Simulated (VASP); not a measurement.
## SnS: lattice, stiffness and zone-centre modes

What lattice, stiffness and vibrations does SnS have at one level of theory? The starting structure is a measured crystal structure from the Crystallography Open Database. All runs use PBEsol.

Calculated with VASP 6.6.1; Kohn-Sham DFT with plane waves and PAW; PBEsol.

## 1. Starting point

Symmetry: Fm-3m, No. 225, cubic system. Conventional cell: a = 5.800 Å, b = 5.800 Å, c = 5.800 Å, α = 90.00°, β = 90.00°, γ = 90.00°. Sn has 6 S at 2.90 Å nearest. Nearest to S lie 6 Sn at 2.90 Å. Farther neighbours and most contacts between anions are not listed.

As a file:

```
Sn S
1.0
     0.00000    2.90000    2.90000
     2.90000    0.00000    2.90000
     2.90000    2.90000    0.00000
Sn S
1 1
Direct
  0.50000 0.50000 0.50000
  0.00000 0.00000 0.00000
```

## 2. Relaxation

This run starts from the cell of an earlier relaxation, which isn't shown; the restart sets up the plane waves anew.

Input file INCAR:

```
SYSTEM = SnS
PREC = Accurate
ENCUT = 500
EDIFF = 1E-07
NELM = 100
ISMEAR = 0
SIGMA = 0.03
LREAL = .FALSE.
ALGO = Normal
GGA = PS
NBANDS = 16
LORBIT = 11
LWAVE = .FALSE.
LCHARG = .FALSE.
KPAR = 4
IBRION = 2
NSW = 50
ISIF = 3
EDIFFG = -0.002
```

Input file POSCAR:

```
SnS
1.0
    0.0000000000      2.8633114661      2.8633114661
    2.8633114661      0.0000000000      2.8633114661
    2.8633114661      2.8633114661      0.0000000000
Sn S
1 1
Direct
    0.5000000000      0.5000000000      0.5000000000
    0.0000000000      0.0000000000      0.0000000000
```

Input file KPOINTS:

```
Automatic mesh
0
Gamma
6 6 6
0 0 0
```

Potentials, in the order of the species: Sn_d and S (PBE family, release 64).

Command:

```console
mpirun -np 4 vasp_std
```

Output:

```text
[banner, memory and clock lines left out]
running    4 mpi-ranks, on    1 nodes
 distrk:  each k-point on    1 cores,    4 groups
 distr:  one band on    1 cores,    1 groups

 POSCAR found type information on POSCAR SnS
 POSCAR found :  2 types and       2 ions
|                                                                             |
|               ----> ADVICE to this user running VASP <----                  |
|                                                                             |
|     You enforced a specific xc type in the INCAR file but a different       |
|     [... a line on the potential file left out ...]
|     I HOPE YOU KNOW WHAT YOU ARE DOING!                                     |
|                                                                             |

 LDA part: xc-table for (Slater+PW92), standard interpolation
 POSCAR, INCAR and KPOINTS ok, starting setup
 FFT: planning ... GRIDC
 FFT: planning ... GRID_SOFT
 FFT: planning ... GRID
 WAVECAR not read
 entering main loop
       N       E                     dE             d eps       ncg     rms          rms(c)
DAV:   1     0.123404216913E+03    0.12340E+03   -0.97104E+03   520   0.159E+03
DAV:   2     0.516875565920E+00   -0.12289E+03   -0.12002E+03   576   0.362E+02
DAV:   3    -0.953313405233E+01   -0.10050E+02   -0.10020E+02   592   0.891E+01
DAV:   4    -0.977430207291E+01   -0.24117E+00   -0.24110E+00   688   0.154E+01
DAV:   5    -0.978092944691E+01   -0.66274E-02   -0.66273E-02   632   0.240E+00    0.635E+00
DAV:   6    -0.954388544069E+01    0.23704E+00   -0.67734E-01   776   0.542E+00    0.417E+00
DAV:   7    -0.954069531556E+01    0.31901E-02   -0.71075E-02   656   0.143E+00    0.178E+00
DAV:   8    -0.953989306678E+01    0.80225E-03   -0.68239E-03   680   0.693E-01    0.135E-01
DAV:   9    -0.953986022960E+01    0.32837E-04   -0.80133E-04   776   0.197E-01    0.725E-02
DAV:  10    -0.953989008349E+01   -0.29854E-04   -0.88889E-05   680   0.677E-02    0.219E-02
DAV:  11    -0.953989108141E+01   -0.99792E-06   -0.49516E-06   648   0.181E-02    0.914E-03
DAV:  12    -0.953989097495E+01    0.10647E-06   -0.51072E-07   680   0.760E-03    0.457E-03
DAV:  13    -0.953989095435E+01    0.20596E-07   -0.35795E-08   464   0.198E-03
   1 F= -.95398910E+01 E0= -.95398910E+01  d E =-.953989E+01
 curvature:   0.00 expect dE= 0.000E+00 dE for cont linesearch  0.000E+00
 trial: gam= 0.00000 g(F)=  0.312E-59 g(S)=  0.504E-07 ort = 0.000E+00 (trialstep = 0.100E+01)
 search vector abs. value=  0.505E-07
 reached required accuracy - stopping structural energy minimisation
```

The job ended after 7 s (4 MPI ranks of Intel Xeon Platinum 8488C (Sapphire Rapids), shared host; peak memory 0.64 GiB).

Lines that name or quote the potential files are left out of all logs, and their timing lines are given in words.

From OUTCAR (step 2):

```text
ion  position               nearest neighbor table
   1  0.500  0.500  0.500-   2 2.86   2 2.86   2 2.86   2 2.86   2 2.86   2 2.86
   2  0.000  0.000  0.000-   1 2.86   1 2.86   1 2.86   1 2.86   1 2.86   1 2.86

  LATTYP: Found a face centered cubic cell.
 ALAT       =     5.7266229322

 Subroutine GETGRP returns: Found 48 space group operations
 (whereof 48 operations were pure point group operations)

The static configuration has the point symmetry O_h .

 Found     16 irreducible k-points:

   k-points           NKPTS =     16   k-points in BZ     NKDIM =     16   number of bands    NBANDS=     16

   dimension x,y,z NGX =    30 NGY =   30 NGZ =   30
   dimension x,y,z NGXF=    60 NGYF=   60 NGZF=   60

   ENCUT  =  500.0 eV  36.75 Ry    6.06 a.u.   7.38  7.38  7.38*2*pi/ulx,y,z

   NELECT =      20.0000    total number of electrons

 k-points in reciprocal lattice and weights: Automatic mesh
   0.00000000  0.00000000  0.00000000       0.005
   0.16666667  0.00000000  0.00000000       0.037
   0.33333333  0.00000000  0.00000000       0.037
   0.50000000  0.00000000  0.00000000       0.019
   0.16666667  0.16666667  0.00000000       0.028
   0.33333333  0.16666667  0.00000000       0.111
   0.50000000  0.16666667  0.00000000       0.111
  -0.33333333  0.16666667  0.00000000       0.111
  -0.16666667  0.16666667  0.00000000       0.056
[...]
-0.33333333  0.33333333  0.16666667       0.111
  -0.33333333  0.50000000  0.16666667       0.056

 average (electrostatic) potential at core
       1 -99.9989       2 -85.0054

 E-fermi :   7.0111

 k-point     1 :       0.0000    0.0000    0.0000
  band No.  band energies     occupation
    ...
      6      -7.3695      2.00000
      7       2.2292      2.00000
      8       4.2173      2.00000
      9       4.2173      2.00000
     10       4.2173      2.00000
     11      11.9016      0.00000
     12      11.9016      0.00000
     13      11.9016      0.00000
     14      12.7749      0.00000
     15      12.7749      0.00000
    ...

 k-point     2 :       0.1667    0.0000    0.0000
  band No.  band energies     occupation
    ...
      6      -7.1322      2.00000
      7       0.9466      2.00000
      8       4.2520      2.00000
      9       4.2520      2.00000
     10       5.2582      2.00000
     11      10.1931      0.00000
     12      10.4774      0.00000
     13      10.4774      0.00000
     14      13.0261      0.00000
     15      13.4819      0.00000
    ...

 k-point     3 :       0.3333    0.0000    0.0000
  band No.  band energies     occupation
    ...
      6      -6.5439      2.00000
      7      -0.7699      2.00000
      8       4.3625      2.00000
      9       4.3625      2.00000
     10       6.3446      2.00000
     11       8.5030      0.00000
     12       8.9245      0.00000
     13       8.9245      0.00000
     14      13.8467      0.00000
     15      15.1582      0.00000
    ...

  Total        0.0008349      0.0008349      0.0008349     -0.0000000      0.0000000     -0.0000000
  in kB        0.0284913      0.0284913      0.0284913     -0.0000000      0.0000000     -0.0000000
  external PRESSURE =       0.0284913 kB  Pullay stress =       0.0000000 kB

  energy-cutoff  :      500.00
  volume of cell :       46.95
      direct lattice vectors                 reciprocal lattice vectors
     0.000000000  2.863311466  2.863311466    -0.174622987  0.174622987  0.174622987
     2.863311466  0.000000000  2.863311466     0.174622987 -0.174622987  0.174622987
     2.863311466  2.863311466  0.000000000     0.174622987  0.174622987 -0.174622987

 POSITION                                       TOTAL-FORCE (eV/Angst)
 -----------------------------------------------------------------------------------
      2.86331      2.86331      2.86331         0.000000     -0.000000     -0.000000
      0.00000      0.00000      0.00000        -0.000000      0.000000      0.000000
 -----------------------------------------------------------------------------------
    total drift:                                0.000000      0.000000      0.000000

  FREE ENERGIE OF THE ION-ELECTRON SYSTEM (eV)
  ---------------------------------------------------
  free  energy   TOTEN  =        -9.5398909543 eV

  energy  without entropy=       -9.5398909543  energy(sigma->0) =       -9.53989095

 reached required accuracy - stopping structural energy minimisation

 total charge
# of ion       s       p       d       tot
------------------------------------------
    1        1.384   0.681  10.007  12.072
    2        1.362   2.279   0.000   3.641
--------------------------------------------------
tot          2.746   2.960  10.007  15.713

[... 3 further parts left out ...]
```

CONTCAR:

```
SnS
   1.00000000000000
     0.0000000000000000    2.8633114660999999    2.8633114660999999
     2.8633114660999999    0.0000000000000000    2.8633114660999999
     2.8633114660999999    2.8633114660999999    0.0000000000000000
  Sn              S
     1     1
Direct
     0.5000000000000000    0.5000000000000000    0.5000000000000000
     0.0000000000000000    0.0000000000000000    0.0000000000000000
```

The PAW data sets were made with PBE, which is usual practice but a small mismatch for other functionals. The run keeps the 48 symmetry operations of its start, so it cannot find a distortion of lower symmetry.

The relaxed cell holds 23.475 Å³ an atom, with a = 5.727 Å (-1.3 % against the database cell). Pressures at 0.985 and 1.015 times this volume, from two more relaxations that aren't shown, give a bulk modulus of 61.8 GPa.

## 3. Elastic constants

Input file INCAR:

```
SYSTEM = SnS
PREC = Accurate
ENCUT = 700
EDIFF = 1E-08
NELM = 100
ISMEAR = 0
SIGMA = 0.03
LREAL = .FALSE.
ALGO = Normal
GGA = PS
NBANDS = 16
LORBIT = 11
LWAVE = .FALSE.
LCHARG = .FALSE.
KPAR = 4
IBRION = 6
NFREE = 2
POTIM = 0.015
ISIF = 3
NSW = 1
```

POSCAR is that of step 2.

Input file KPOINTS:

```
Automatic mesh
0
Gamma
8 8 8
0 0 0
```

Command:

```console
mpirun -np 4 vasp_std
```

Output:

```text
[banner, memory and clock lines left out]
running    4 mpi-ranks, on    1 nodes
[...]
[... a notice as in an earlier step ...]

 LDA part: xc-table for (Slater+PW92), standard interpolation
 POSCAR, INCAR and KPOINTS ok, starting setup
[...]
entering main loop
       N       E                     dE             d eps       ncg     rms          rms(c)
DAV:   1     0.138575428270E+03    0.13858E+03   -0.12150E+04   936   0.199E+03
DAV:   2     0.321782213269E+01   -0.13536E+03   -0.13234E+03  1016   0.425E+02
DAV:   3    -0.947309882114E+01   -0.12691E+02   -0.12544E+02  1192   0.981E+01
DAV:   4    -0.976178248646E+01   -0.28868E+00   -0.28861E+00  1152   0.164E+01
[...]
DAV:  13    -0.951952801795E+01    0.39851E-07   -0.40356E-08  1184   0.187E-03    0.240E-04
DAV:  14    -0.951952799199E+01    0.25964E-07   -0.50931E-09   856   0.948E-04    0.176E-04
DAV:  15    -0.951952799433E+01   -0.23356E-08   -0.81036E-10   688   0.226E-04
   1 F= -.95195280E+01 E0= -.95195280E+01  d E =-.240257E-19
[... from here on, the cycles between the ionic steps are left out ...]
   2 F= -.95166697E+01 E0= -.95166697E+01  d E =-.100769E-20
   3 F= -.95118390E+01 E0= -.95118390E+01  d E =-.174255E-16
   4 F= -.95166697E+01 E0= -.95166697E+01  d E =-.452908E-23
   5 F= -.95118390E+01 E0= -.95118390E+01  d E =-.771318E-18
   6 F= -.95166697E+01 E0= -.95166697E+01  d E =-.101115E-20
   7 F= -.95118390E+01 E0= -.95118390E+01  d E =-.769626E-18
   8 F= -.95188948E+01 E0= -.95188948E+01  d E =-.250100E-13
   9 F= -.95188947E+01 E0= -.95188947E+01  d E =-.237147E-13
  10 F= -.95188947E+01 E0= -.95188947E+01  d E =-.253328E-13
  11 F= -.95188947E+01 E0= -.95188947E+01  d E =-.270370E-13
  12 F= -.95188947E+01 E0= -.95188947E+01  d E =-.164350E-13
  13 F= -.95188947E+01 E0= -.95188947E+01  d E =-.269960E-13
  14 F= -.95194868E+01 E0= -.95194868E+01  d E =-.265098E-19
  15 F= -.95194868E+01 E0= -.95194868E+01  d E =-.265218E-19
  16 F= -.95194853E+01 E0= -.95194853E+01  d E =-.265696E-19
  17 F= -.95194853E+01 E0= -.95194853E+01  d E =-.265358E-19
 Finite differences progress:
  Degree of freedom:   8/  8
  Displacement:        2/  2
  Total:              16/ 16
```

Wall time 7.8 min (4 MPI ranks); peak memory 1.7 GiB.

From OUTCAR (step 3):

```text
  Total        0.1429656      0.1409623      0.1409623      0.0000000      0.0000000      0.0000000
  in kB        4.8787242      4.8103607      4.8103607      0.0000000      0.0000000      0.0000000
  external PRESSURE =       4.8331485 kB  Pullay stress =       0.0000000 kB

 POSITION                                       TOTAL-FORCE (eV/Angst)
 -----------------------------------------------------------------------------------
      2.86331      2.86331      2.86331        -0.005752      0.000000      0.000000
     -0.01500      0.00000      0.00000         0.005752      0.000000      0.000000
 -----------------------------------------------------------------------------------
    total drift:                                0.000001     -0.000000     -0.000000

  FREE ENERGIE OF THE ION-ELECTRON SYSTEM (eV)
  ---------------------------------------------------
  free  energy   TOTEN  =        -9.5194853058 eV

  energy  without entropy=       -9.5194853058  energy(sigma->0) =       -9.51948531

[... 3 further parts left out ...]
[key lines of the parts left out:]
E-fermi :   7.0196
```

The last energy, forces and stress in OUTCAR belong to the last displaced cell, not to that of POSCAR.

The elastic tensor has C11 = 159.6, C12 = 14.5, C44 = 19.4 GPa; its Hill averages are a bulk modulus of 62.8 and a shear modulus of 34.1 GPa.

## 4. Modes of the relaxed cell

Input file INCAR:

```
SYSTEM = SnS
PREC = Accurate
ENCUT = 500
EDIFF = 1E-08
NELM = 100
ISMEAR = 0
SIGMA = 0.03
LREAL = .FALSE.
ALGO = Normal
GGA = PS
NBANDS = 16
LORBIT = 11
LWAVE = .FALSE.
LCHARG = .FALSE.
KPAR = 4
IBRION = 8
LEPSILON = .TRUE.
LPEAD = .TRUE.
ISIF = 2
```

POSCAR is that of step 3.

Input file KPOINTS:

```
Automatic mesh
0
Gamma
12 12 12
0 0 0
```

Command:

```console
mpirun -np 4 vasp_std
```

Output:

```text
[... set-up lines as in an earlier step ...]
 entering main loop
       N       E                     dE             d eps       ncg     rms          rms(c)
DAV:   1     0.122519284901E+03    0.12252E+03   -0.10076E+04  2360   0.161E+03
DAV:   2     0.105237715029E+01   -0.12147E+03   -0.11825E+03  2552   0.369E+02
DAV:   3    -0.952159146584E+01   -0.10574E+02   -0.10540E+02  2992   0.903E+01
DAV:   4    -0.975570396346E+01   -0.23411E+00   -0.23406E+00  2792   0.149E+01
[...]
DAV:  13    -0.950869244486E+01    0.38559E-07   -0.53976E-08  2968   0.230E-03    0.349E-04
DAV:  14    -0.950869241871E+01    0.26148E-07   -0.69166E-09  2072   0.104E-03    0.147E-04
DAV:  15    -0.950869242102E+01   -0.23092E-08   -0.11538E-09  1880   0.272E-04
   1 F= -.95086924E+01 E0= -.95086924E+01  d E =-.952570E-10
 Linear response reoptimize wavefunctions to high precision
DAV:   1    -0.950869242276E+01   -0.17394E-08   -0.33673E-10  1992   0.180E-04
DAV:   2    -0.950869242281E+01   -0.51386E-10   -0.11481E-10  1744   0.876E-05
 Linear response to external field (no local field effect), progress :
[...]
RMM:  14    -0.217153275451E+00    0.86292E-08    0.12749E-08  9338   0.454E-05    0.290E-07
 first order change of Fermi-energy   0.15512E-03
 force on displaced ion       1 direction 1 :  -0.196   0.000   0.000
 Born effective charge ion    1 direction 1 :   8.711   0.000   0.000
 Linear response progress:
  Degree of freedom:   2/  2
       N       E                     dE             d eps       ncg     rms          rms(c)
RMM:   1    -0.106253709257E+00   -0.10625E+00    0.36889E-02 11149   0.163E+00
RMM:   2    -0.105144594723E+00    0.11091E-02   -0.23172E-03  9519   0.277E-01    0.999E-02
RMM:   3    -0.105526909893E+00   -0.38232E-03   -0.21571E-04  9773   0.804E-02    0.453E-02
RMM:   4    -0.105917651034E+00   -0.39074E-03   -0.56635E-05  9651   0.429E-02    0.108E-02
[...]
RMM:  11    -0.105922279258E+00    0.81462E-07    0.35857E-07 10372   0.371E-05    0.334E-06
RMM:  12    -0.105922297811E+00   -0.18553E-07   -0.74461E-09  9917   0.269E-05    0.317E-07
RMM:  13    -0.105922298008E+00   -0.19694E-09    0.80335E-08  7489   0.236E-05    0.315E-07
 first order change of Fermi-energy  -0.23382E-03
 force on displaced ion       2 direction 1 :  -0.228   0.000   0.000
 Born effective charge ion    2 direction 1 :  -8.662   0.000   0.000
 Born effective charges drift removed
 Linear response finished
```

Run time: 7.1 min. Hardware: 4 MPI ranks; peak memory 2.3 GiB; 27 min of CPU time.

OUTCAR, selected parts (step 4):

```text
  Total        0.1792907      0.1792907      0.1792907      0.0000000      0.0000000     -0.0000000
  in kB        6.1183260      6.1183260      6.1183260      0.0000000      0.0000000     -0.0000000
  external PRESSURE =       6.1183260 kB  Pullay stress =       0.0000000 kB

 POSITION                                       TOTAL-FORCE (eV/Angst)
 -----------------------------------------------------------------------------------
      2.86331      2.86331      2.86331         0.000000      0.000000      0.000000
      0.00000      0.00000      0.00000        -0.000000     -0.000000     -0.000000
 -----------------------------------------------------------------------------------
    total drift:                                0.000000      0.000000      0.000000

 MACROSCOPIC STATIC DIELECTRIC TENSOR (including local field effects in DFT)
 ------------------------------------------------------
        6382.326602    -0.000000    -0.000000
           0.000000  6382.326602     0.000000
          -0.000000    -0.000000  6382.326602
 ------------------------------------------------------

 MACROSCOPIC STATIC DIELECTRIC TENSOR IONIC CONTRIBUTION
 ------------------------------------------------------
         266.293321     0.000000    -0.000000
           0.000000   266.293321     0.000000
          -0.000000     0.000000   266.293321
 ------------------------------------------------------

[... 1 part as in an earlier step ...]

[... 1 further part left out ...]
```

The zone-centre modes at 23.475 Å³ an atom are T1u 48.8 cm⁻¹.

## Correction: a gap that belongs to the k points

The gap of the phonon run in step 4 is read on a 12×12×12 mesh. That only samples the bands. Where the band edges lie between the points the gap comes out too wide, and bands that touch or cross can seem to have a gap. VASP doesn't warn of that.

The sign of trouble is its dielectric constant of 6382.3, which doesn't settle with the mesh: it is 452.9 on 16×16×16 (2.8 min on 4 ranks) and 2552.2 on 20×20×20 (6.6 min on 4 ranks).

Below, "first run" is the phonon run in step 4. The reruns are single points on the cell at which that run ended, with a narrow smearing, on meshes that are multiples of six and so hold the zone's halves and thirds. KPOINTS_OPT then adds 5×5×5 grids round the band edges found so far. The grids follow the edges, and get three times finer whenever they enclose them. Changes from the first run's INCAR to the rerun's:

```diff
-SIGMA = 0.03
+SIGMA = 0.01
-IBRION = 8
-LEPSILON = .TRUE.
-LPEAD = .TRUE.
```

The rerun's KPOINTS:

```
Automatic mesh
0
Gamma
24 24 24
0 0 0
```

The runs side by side ("none" means an overlap, or a gap under 0.02 eV):

| run | k mesh | extra k points | gap (eV) | wall time |
| --- | --- | --- | --- | --- |
| first run | 12×12×12 | 0 | 0.236 | 7.1 min on 4 ranks |
| the same again | 12×12×12 | 0 | 0.236 | 3.1 min on 4 ranks |
| test | 18×18×18 | 0 | 0.260 | 14 s on 4 ranks |
| test | 24×24×24 | 0 | 0.151 | 32 s on 4 ranks |
| test | 24×24×24 | 125 | 0.070 | 97 s on 4 ranks |
| rerun | 24×24×24 | 125 | none | 69 s on 4 ranks |

The first run was on 4 MPI ranks of Intel Xeon Platinum 8488C (Sapphire Rapids), shared host. The later ones used another build of VASP 6.6.1, on AMD EPYC (Zen 3, Zen 4 and Zen 5) in virtual machines on shared hosts, so their times compare only roughly.

The gap of 0.236 eV came from the sampling. With PBEsol, this cell of SnS has none above 0.02 eV: its bands overlap, touch or nearly touch, so at this level it is a metal or semimetal for practical purposes. Whether the real material has a gap is another question, since such functionals tend to underestimate gaps. Where the text above gives it a gap or calls it not metallic, that holds for the sampled points alone. Any other gap in this study is an upper bound in the same way, and wasn't redone in this section.

Without a gap, the response of an insulator that these runs compute has no converged value. The first run's dielectric constant and Born charges, and all that is derived from them, aren't properties of this cell. Its modes weren't tested against the mesh, and near such a crossing they can't be taken as converged either.

[end of part 1 of 2]

[Lines on the potential files, build, host, timing and source positions are cut from VASP's logs without a mark.]

[Logs are printed without paths, hosts, clocks, repeated set-up lines and the standing remarks that a program may print on its own settings, such as how far it seeks lower states.]

[Hosts, paths, dates, database ids (printed as entryN), source tags and the programs' standing remarks are cut or masked in the printed files.]
